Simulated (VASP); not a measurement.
# Zr5Ti3 in VASP: notebook, part 2 of 2

VASP 6.6.1. The steps go on from the part before.

## 4. Single point, PBE

Input file INCAR:

```
SYSTEM = Zr5Ti3
ALGO = Normal
EDIFF = 1E-6
ENCUT = 520
GGA = PE
ISIF = 2
ISMEAR = -1
ISYM = 0
LASPH = .True.
LCHARG = .True.
LELF = .True.
LREAL = Auto
LVHAR = .True.
LWAVE = .False.
NBANDS = 162
NELM = 60
PREC = Accurate
SIGMA = 0.1853
```

Input file KPOINTS:

```
Automatic mesh
0
Gamma
  1 1 1
  0.25 0.25 0.25
```

Input file POSCAR:

```
Zr5Ti3
1.0
    8.0883500000     -0.0717440000      0.2860350000
   -0.0717440000      7.8939330000     -0.0068350000
    0.2860350000     -0.0068350000      8.1197920000
Zr Ti
15 9
Direct
    0.7064110203      0.0507762200      0.4013645644
    0.0459263923      0.4927241183      0.8333919408
    0.8778049474      0.8798835806      0.8093335477
    0.2709579484      0.1413114449      0.7934851542
    0.1292448765      0.0501289429      0.2542753648
    0.6031655688      0.7072385951      0.5586795219
    0.4894084473      0.1006339488      0.0967855935
    0.9485754337      0.4469407360      0.1799017839
    0.9878454890      0.1477446500      0.5481172979
    0.0748956012      0.8108707932      0.0566793507
    0.6653962366      0.4220989638      0.0349307512
    0.2884540784      0.4374580867      0.1445468140
    0.4109397845      0.5232961138      0.7645936703
    0.7823980270      0.4153540510      0.6422363683
    0.3932856383      0.1091624603      0.4417356587
    0.4019743435      0.7756371466      0.9541214539
    0.1808387642      0.8637810819      0.5850608892
    0.9257940676      0.7213411412      0.4495199952
    0.8639878991      0.1337128930      0.0401858999
    0.1776334467      0.4928269499      0.4852653971
    0.3634585529      0.7917547190      0.2716508965
    0.6752410055      0.7619448850      0.1049570398
    0.5228316134      0.4507127045      0.3587213171
    0.5981021076      0.0805834982      0.8113384742
```

Potentials or basis: VASP PAW PBE potentials, release 64 (Zr_sv, Ti_sv).

On the command line:

```sh
$ cat potpaw_PBE.64/Zr_sv/POTCAR potpaw_PBE.64/Ti_sv/POTCAR > POTCAR
$ mpirun -np 1 vasp_std > vasp.out
```

OUTCAR:

```text
SYSTEM = Zr5Ti3
   EDIFF = 1E-6
   ENCUT = 520
   GGA = PE
   ISIF = 2
   ISMEAR = -1
   ISYM = 0
   LASPH = .True.
   LREAL = Auto
   NELM = 60
   PREC = Accurate

 ion  position               nearest neighbor table
   1  0.706  0.051  0.401-  15 2.58   9 2.74   6 3.08   7 3.16  19 3.18  18 3.22  22 3.33  24 3.39
                             5 3.54  14 3.55
   2  0.046  0.493  0.833-  14 2.78   8 2.89  20 2.95  13 2.97  10 3.11  12 3.34   4 3.35   3 3.38
                            11 3.42   9 3.62
   3  0.878  0.880  0.809-  10 2.71  19 2.74  24 2.79  22 2.95  17 2.96   9 3.07  18 3.18   2 3.38
                             6 3.39   4 3.76
   4  0.271  0.141  0.793-  24 2.71  17 2.88  15 2.97   9 3.14   7 3.15  13 3.21   2 3.35  16 3.39
                            10 3.65  12 3.69   3 3.76
   5  0.129  0.050  0.254-  10 2.53   9 2.69  15 2.74  21 2.82  19 2.94   7 3.12  17 3.12  18 3.39
                            12 3.39   1 3.54   8 3.55
   6  0.603  0.707  0.559-  13 2.62  23 2.69  18 2.70  14 2.85   1 3.08  21 3.22   3 3.39  15 3.78

   7  0.489  0.101  0.097-  24 2.43  15 2.86  16 2.91  11 2.91  21 2.95  19 3.04  22 3.09   5 3.12
                            12 3.15   4 3.15   1 3.16
   8  0.949  0.447  0.180-  11 2.65  12 2.75  19 2.81   2 2.89  18 3.08  10 3.17  20 3.22   5 3.55
                             9 3.85
   9  0.988  0.148  0.548-   5 2.69   1 2.74  17 2.78  14 2.78   3 3.07  20 3.13   4 3.14  15 3.35
                             2 3.62   8 3.85
  10  0.075  0.811  0.057-   5 2.53   3 2.71  16 2.74  21 3.02  19 3.10   2 3.11   8 3.17  22 3.25
                            18 3.40  12 3.54   4 3.65
  11  0.665  0.422  0.035-   8 2.65  22 2.74  23 2.81  19 2.81   7 2.91  12 3.12  13 3.23  14 3.26
                            24 3.31   2 3.42
  12  0.288  0.437  0.145-  23 2.66   8 2.75  20 2.88  21 3.05  11 3.12   7 3.15  16 3.18  13 3.24
                             2 3.34   5 3.39  10 3.54   4 3.69  15 3.70
  13  0.411  0.523  0.765-  16 2.51   6 2.62   2 2.97  20 3.06   4 3.21  11 3.23  14 3.23  12 3.24
                            23 3.41
  14  0.782  0.415  0.642-   2 2.78   9 2.78   6 2.85  18 3.05  13 3.23  23 3.24  11 3.26  24 3.27
                            20 3.40   1 3.55
  15  0.393  0.109  0.442-   1 2.58   5 2.74  17 2.77   7 2.86  21 2.87  23 2.94   4 2.97   9 3.35
                            12 3.70   6 3.78
  16  0.402  0.776  0.954-  13 2.51  21 2.58  22 2.61  10 2.74   7 2.91  12 3.18   4 3.39
  17  0.181  0.864  0.585-  18 2.64  15 2.77   9 2.78   4 2.88  21 2.91   3 2.96   5 3.12
  18  0.926  0.721  0.450-  17 2.64   6 2.70  20 2.78  14 3.05   8 3.08   3 3.18   1 3.22   5 3.39
                            10 3.40
  19  0.864  0.134  0.040-   3 2.74   8 2.81  11 2.81   5 2.94   7 3.04  10 3.10   1 3.18
  20  0.178  0.493  0.485-  18 2.78  12 2.88   2 2.95  13 3.06   9 3.13   8 3.22  14 3.40
  21  0.363  0.792  0.272-  16 2.58  22 2.79   5 2.82  15 2.87  17 2.91   7 2.95  10 3.02  12 3.05
                             6 3.22
  22  0.675  0.762  0.105-  16 2.61  11 2.74  21 2.79   3 2.95   7 3.09  10 3.25   1 3.33
  23  0.523  0.451  0.359-  12 2.66   6 2.69  11 2.81  15 2.94  14 3.24  13 3.41
  24  0.598  0.081  0.811-   7 2.43   4 2.71   3 2.79  14 3.27  11 3.31   1 3.39

IMPORTANT INFORMATION: All symmetrisations will be switched off!
NOSYMM: (Re-)initialisation of all symmetry stuff for point group C_1.

----------------------------------------------------------------------------------------

                                     Primitive cell

  volume of cell :     517.7520

  direct lattice vectors                    reciprocal lattice vectors
     8.088350000 -0.071744000  0.286035000     0.123798747  0.001121370 -0.004360101
    -0.071744000  7.893933000 -0.006835000     0.001121370  0.126689815  0.000067141
     0.286035000 -0.006835000  8.119792000    -0.004360101  0.000067141  0.123309513

[... 90 lines left out ...]
   ions per type =              15   9
   NGX,Y,Z   is equivalent  to a cutoff of  12.32, 12.64, 12.28 a.u.
   NGXF,Y,Z  is equivalent  to a cutoff of  24.65, 25.27, 24.55 a.u.
 SYSTEM =  Zr5Ti3
   PREC   = accura    normal or accurate (medium, high low for compatibility)
   ISTART =      0    job   : 0-new  1-cont  2-samecut
   ICHARG =      2    charge: 1-file 2-atom 10-const
   ISPIN  =      1    spin polarized calculation?
   LNONCOLLINEAR =      F non collinear calculations
   LSORBIT =      F    spin-orbit coupling
   LASPH  =      T    aspherical Exc in radial PAW
   ENCUT  =  520.0 eV  38.22 Ry    6.18 a.u.  15.05 14.68 15.11*2*pi/ulx,y,z
   NELM   =     60;   NELMIN=  2; NELMDL= -5     # of ELM steps
   EDIFF  = 0.1E-05   stopping-criterion for ELM
   LREAL  =      T    real-space projection
   EDIFFG = 0.1E-04   stopping-criterion for IOM
   NSW    =      0    number of steps for IOM
   IBRION =     -1    ionic relax: 0-MD 1-quasi-New 2-CG
   NFREE  =      0    steps in history (QN), initial steepest desc. (CG)
   ISIF   =      2    stress and relaxation
   ISYM   =      0    0-nonsym 1-usesym 2-fastsym
   POTIM  = 0.5000    time-step for ionic-motion
   TEBEG  =    0.0;   TEEND  =   0.0 temperature during run
   PSTRESS=    0.0 pullay stress
   NELECT =     288.0000    total number of electrons
   NUPDOWN=      -1.0000    fix difference up-down
   EMIN   =  10.00;   EMAX   =-10.00  energy-range for DOS
   EFERMI =   0.00;   METHOD = LEGACY
   ISMEAR =    -1;   SIGMA  =   0.19  broadening in eV -4-tet -1-fermi 0-gaus
   EFERMI_NEDOS =   21; number of points for ismear=-14 and -15
   IALGO  =     38    algorithm
   IMIX   =      4    mixing-type and parameters
     AMIX     =   0.40;   BMIX     =  1.00
     AMIX_MAG =   1.60;   BMIX_MAG =  1.00
  volume/ion in A,a.u.               =      21.57       145.58
  Fermi-wavevector in a.u.,A,eV,Ry     =   1.346372  2.544274 24.663519  1.812718
  Thomas-Fermi vector in A             =   2.474209
   LORBIT       =      0    0 simple, 1 ext, 2 COOP (PROOUT), +10 PAW based schemes
   GGA     = PE    functional components
   LHFCALC =     F    Hartree Fock is set to
   AEXX    =    0.0000 exact exchange contribution
   IVDW    =     0    specifies the selected vdW correction
   LEPSILON=     F    determine dielectric tensor
   LRPA    =     F    only Hartree local field effects (RPA)
 non-spin polarized calculation
  energy-cutoff  :      520.00
  volume of cell :      517.75
 maximum number of plane-waves:     13944
 NGX is ok and might be reduce to    60
   NGX = 31   NGY = 29   NGZ = 31

 number of electron     287.9999994 magnetization

 Free energy of the ion-electron system (eV)
  ---------------------------------------------------
  ext. energy  EPLUGINS =         0.00000000
  ---------------------------------------------------
  free energy    TOTEN  =      -188.77402327 eV

  energy without entropy =     -184.81656607  energy(sigma->0) =     -186.79529467

 E-fermi :   8.2048     XC(G=0): -11.0094

 val. band max:        8.1236778354   @ k =   0.2500   0.2500   0.2500
 cond. band min:       8.2288821828   @ k =   0.2500   0.2500   0.2500
 fundamental gap:      0.1052043474
 Fermi energy:         8.2047899757

 k-point     1 :       0.2500    0.2500    0.2500
  band No.  band energies     occupation
      1     -48.5930      2.00000
      2     -48.5284      2.00000
      3     -48.4886      2.00000
      4     -48.4600      2.00000
      5     -48.4111      2.00000
      6     -48.3763      2.00000
[... 148 lines left out ...]
    155       8.8431      0.06186
    156       8.8567      0.05759
 [bands above 156 left out]

------------------------ aborting loop because EDIFF is reached ----------------------------------------

  FORCE on cell =-STRESS in cart. coord.  units (eV):
  Direction    XX          YY          ZZ          XY          YZ          ZX
  --------------------------------------------------------------------------------------
  -------------------------------------------------------------------------------------
  Total       16.5878703      0.4897811      9.7744890     -0.3484640     12.2308072      0.1968520
  in kB       51.3309659      1.5156217     30.2470391     -1.0783178     37.8480865      0.6091561
  external PRESSURE =      27.6978756 kB  Pullay stress =       0.0000000 kB

 VOLUME and BASIS-vectors are now :
 -----------------------------------------------------------------------------
  energy-cutoff  :      520.00
  volume of cell :      517.75
      direct lattice vectors                 reciprocal lattice vectors
     8.088350000 -0.071744000  0.286035000     0.123798747  0.001121370 -0.004360101
    -0.071744000  7.893933000 -0.006835000     0.001121370  0.126689815  0.000067141
     0.286035000 -0.006835000  8.119792000    -0.004360101  0.000067141  0.123309513

 POSITION                                       TOTAL-FORCE (eV/Angst)
 -----------------------------------------------------------------------------------
      5.82486      0.34740      3.46071         1.248349     -0.078819     -0.719869
      0.57450      3.88054      6.77674         0.523833      0.299668     -0.244854
      7.26837      6.87723      6.81669        -0.918086     -1.335370     -1.418428
      2.40843      1.09064      6.51947        -1.641811      0.745283      1.283654
      1.11451      0.38470      2.10129        -0.310568      1.145520     -0.599311
      4.98768      5.53580      4.70405        -0.438099      2.673834      0.023632
[... 16 lines left out ...]
      4.29912      3.51793      3.05921         0.658909     -0.474148      0.834852
      5.06395      0.58766      6.75843         1.301837      0.180508     -2.058722
 -----------------------------------------------------------------------------------
    total drift:                               -0.023967      0.007433     -0.007615

  FREE ENERGIE OF THE ION-ELECTRON SYSTEM (eV)
  ---------------------------------------------------
  free  energy   TOTEN  =      -188.7740232685 eV

  energy  without entropy=     -184.8165660697  energy(sigma->0) =     -186.79529467
```

Wall time 4.6 min (1 thread of Intel Xeon 6975P-C (Granite Rapids), shared host); peak memory 0.55 GiB.

What came out:

```
Free energy   : -188.7740 eV
Pressure      : 2.8 GPa
Largest force : 2.849 eV/Å
```

Forces in eV/Å, atoms in the order of the input:
```
Zr   1.248 -0.079 -0.720
Zr   0.524  0.300 -0.245
Zr  -0.918 -1.335 -1.418
Zr  -1.642  0.745  1.284
Zr  -0.311  1.146 -0.599
Zr  -0.438  2.674  0.024
Zr  -0.659 -0.535  0.759
Zr  -0.665  0.110  2.769
Zr   0.481  0.650  1.244
Zr  -0.321 -1.199 -0.410
Zr  -0.619  0.476 -1.742
Zr  -0.013  0.017 -1.104
Zr  -0.566 -2.499 -0.619
Zr  -0.947 -0.397 -0.611
Zr  -0.820  1.195  1.397
Ti   0.173  0.972 -0.725
Ti   1.205 -1.383  0.776
Ti   0.351  0.519 -0.729
Ti   0.488 -0.249 -0.529
Ti   0.453 -0.176  0.007
Ti  -0.013 -1.339  1.331
Ti   1.049  0.682  1.085
Ti   0.659 -0.474  0.835
Ti   1.302  0.181 -2.059
```

Stress tensor (GPa, compression positive):
```
 5.13 -0.11  0.06
-0.11  0.15  3.78
 0.06  3.78  3.02
```

Levels at points of the mesh, in eV from the Fermi level:
```tsv
k point	band 141	band 142	band 143	band 144	band 145	band 146	band 147	band 148
(0.25, 0.25, 0.25)	-0.20	-0.17	-0.09	-0.08	0.02	0.07	0.13	0.18
```

Caveat: the k points lie up to 0.80 Å⁻¹ apart; the atoms stand as in a frame of molecular dynamics.

## 5. Single point, PBE

Input file INCAR:

```
SYSTEM = Zr5Ti3
ALGO = Normal
EDIFF = 1E-6
ENCUT = 520
GGA = PE
ISIF = 2
ISMEAR = -1
ISYM = 0
LASPH = .TRUE.
LCHARG = .FALSE.
LREAL = Auto
LWAVE = .FALSE.
NBANDS = 162
NELM = 100
PREC = Accurate
SIGMA = 0.1853
```

KPOINTS is that of step 4.

Input file POSCAR:

```
Zr5Ti3
1.0
    8.0883500000     -0.0717440000      0.2860350000
   -0.0717440000      7.8939330000     -0.0068350000
    0.2860350000     -0.0068350000      8.1197920000
Zr Ti
15 9
Direct
    0.7345236853      0.0139634616      0.4176976403
    0.0176058136      0.4878361924      0.7943095687
    0.8326704075      0.8566881623      0.7808119449
    0.2621980893      0.1209359802      0.7494345627
    0.1164004995      0.0524884210      0.2482869194
    0.5599355836      0.7516973980      0.5111745076
    0.4686162833      0.0740875018      0.1156355642
    0.9138893746      0.5095685623      0.2377483997
    1.0020073561      0.1261980208      0.5399715152
    0.0926864624      0.7972082741      0.0365772111
    0.6340538561      0.4340870389     -0.0174921488
    0.2669668136      0.4692169766      0.0841417176
    0.4204295398      0.4572751814      0.7643522042
    0.7532944445      0.3739598345      0.6267039155
    0.3461106203      0.2006486230      0.4351757634
    0.4008230355      0.8167775269      0.8647294484
    0.1915434915      0.8112660869      0.6627709012
    0.9528474386      0.7203520379      0.4515928350
    0.8795759606      0.1408232048      0.0397433846
    0.2564462181      0.5248160164      0.4744686223
    0.3531625580      0.7682745710      0.3038324509
    0.6383158318      0.7451316542      0.0899815298
    0.6018869916      0.4634859213      0.3309479086
    0.6490877526      0.1183783506      0.8230601598
```

On the command line:

```sh
$ cat potpaw_PBE.64/Zr_sv/POTCAR potpaw_PBE.64/Ti_sv/POTCAR > POTCAR
$ mpirun -np 1 vasp_std > vasp.out
```

Wall time 4.5 min (1 thread of Intel Xeon 6975P-C (Granite Rapids), shared host); peak memory 0.54 GiB.

The run converged. Its results:

* Free energy: -187.7944 eV
* Pressure: 3.3 GPa
* Largest force: 3.202 eV/Å

Forces in eV/Å, atoms in the order of the input:
```
Zr  -0.974  1.527 -1.294
Zr   0.831 -0.116  1.020
Zr   0.374 -1.447 -0.429
Zr  -0.299  0.599  3.132
Zr  -0.244  0.172 -1.396
Zr   0.571 -0.188  1.819
Zr   0.121  0.478 -0.446
Zr   0.753 -1.622 -1.239
Zr   0.436  0.928  1.936
Zr  -0.843 -0.117 -0.317
Zr   1.848 -0.258  1.428
Zr   0.255 -0.915  1.373
Zr  -1.263  0.459 -2.251
Zr  -0.437  1.164 -1.554
Zr   2.055 -0.503 -0.414
Ti   1.817 -0.163  1.046
Ti  -0.829 -0.843 -1.730
Ti   0.212  0.848  1.125
Ti  -0.303  0.455 -0.277
Ti  -1.042 -0.379  0.288
Ti  -1.135  0.516 -1.749
Ti   0.562  1.203  1.049
Ti  -1.547 -0.955 -0.360
Ti  -0.920 -0.845 -0.758
```

Stress tensor (GPa, compression positive):
```
 3.98 -0.04  0.83
-0.04  1.72  3.10
 0.83  3.10  4.21
```

Levels at points of the mesh, in eV from the Fermi level:
```csv
k point,band 142,band 143,band 144,band 145,band 146,band 147
"(0.25, 0.25, 0.25)",-0.16,-0.09,-0.04,0.02,0.11,0.16
```

Caveat: the k points lie up to 0.80 Å⁻¹ apart; the atoms stand as in a frame of molecular dynamics.

## 6. Overview

```tsv
cell	smearing	pressure (GPa)	largest force (eV/Å)
as given, atomic positions A	fermi-dirac 0.2568 eV	2.8	3.38
as given, atomic positions B	fermi-dirac 0.2568 eV	4.8	4.43
as given, atomic positions C	fermi-dirac 0.1853 eV	2.8	2.85
as given, atomic positions D	fermi-dirac 0.1853 eV	3.3	3.20
```

Alike in all rows: task single point; level PBE; potentials or basis VASP PAW PBE potentials, release 64 (Zr_sv, Ti_sv); no spin polarisation; k mesh 1 × 1 × 1, shifted; cutoff (eV) 520.

Caveats: all runs use coarse meshes; the atoms stand as in a frame of molecular dynamics.

Absolute energies hang on the potentials; compare differences alone.

Checking the settings:

There is a warning in the output of some of the VASP runs behind these results:

```
Your highest band is occupied at some k-points! Unless you are
performing a calculation for an insulator or semiconductor, without
unoccupied bands, you have included TOO FEW BANDS!! Please increase
the parameter NBANDS in file INCAR to ensure that the highest band
is unoccupied at all k-points. It is always recommended to include
a few unoccupied bands to accelerate the convergence of
molecular-dynamics runs (even for insulators or semiconductors),
since the presence of unoccupied bands improves wavefunction
prediction and helps to suppress 'band-crossings'.
```

With so few bands the highest one wasn't always empty. A run without an empty band can't tell whether further states should be occupied, and if they should, its results are off.

Each run in the table below was done again with the change shown and all else as before. The warning no longer appears. No other runs are compared here.

| run | change | quantity | first run | second run |
| --- | --- | --- | --- | --- |
| Zr5Ti3, PBE, 1×1×1 mesh; its input isn't in this part, but step 6 uses its results | NBANDS 162 → 227 | pressure (GPa) | 2.79 | 2.88 |
| Zr5Ti3, PBE, 1×1×1 mesh, LELF .TRUE., LVHAR .TRUE.; its input isn't in this part, but step 6 uses its results | NBANDS 162 → 227 | pressure (GPa) | 4.79 | 4.86 |

The values in the table hardly move, which could only be known by checking.

All runs used VASP 6.6.1, the later ones in a build with local bug fixes that don't change this comparison. The second runs took 5.2 min to 7.2 min each on one core of an Intel Xeon, on a shared host.
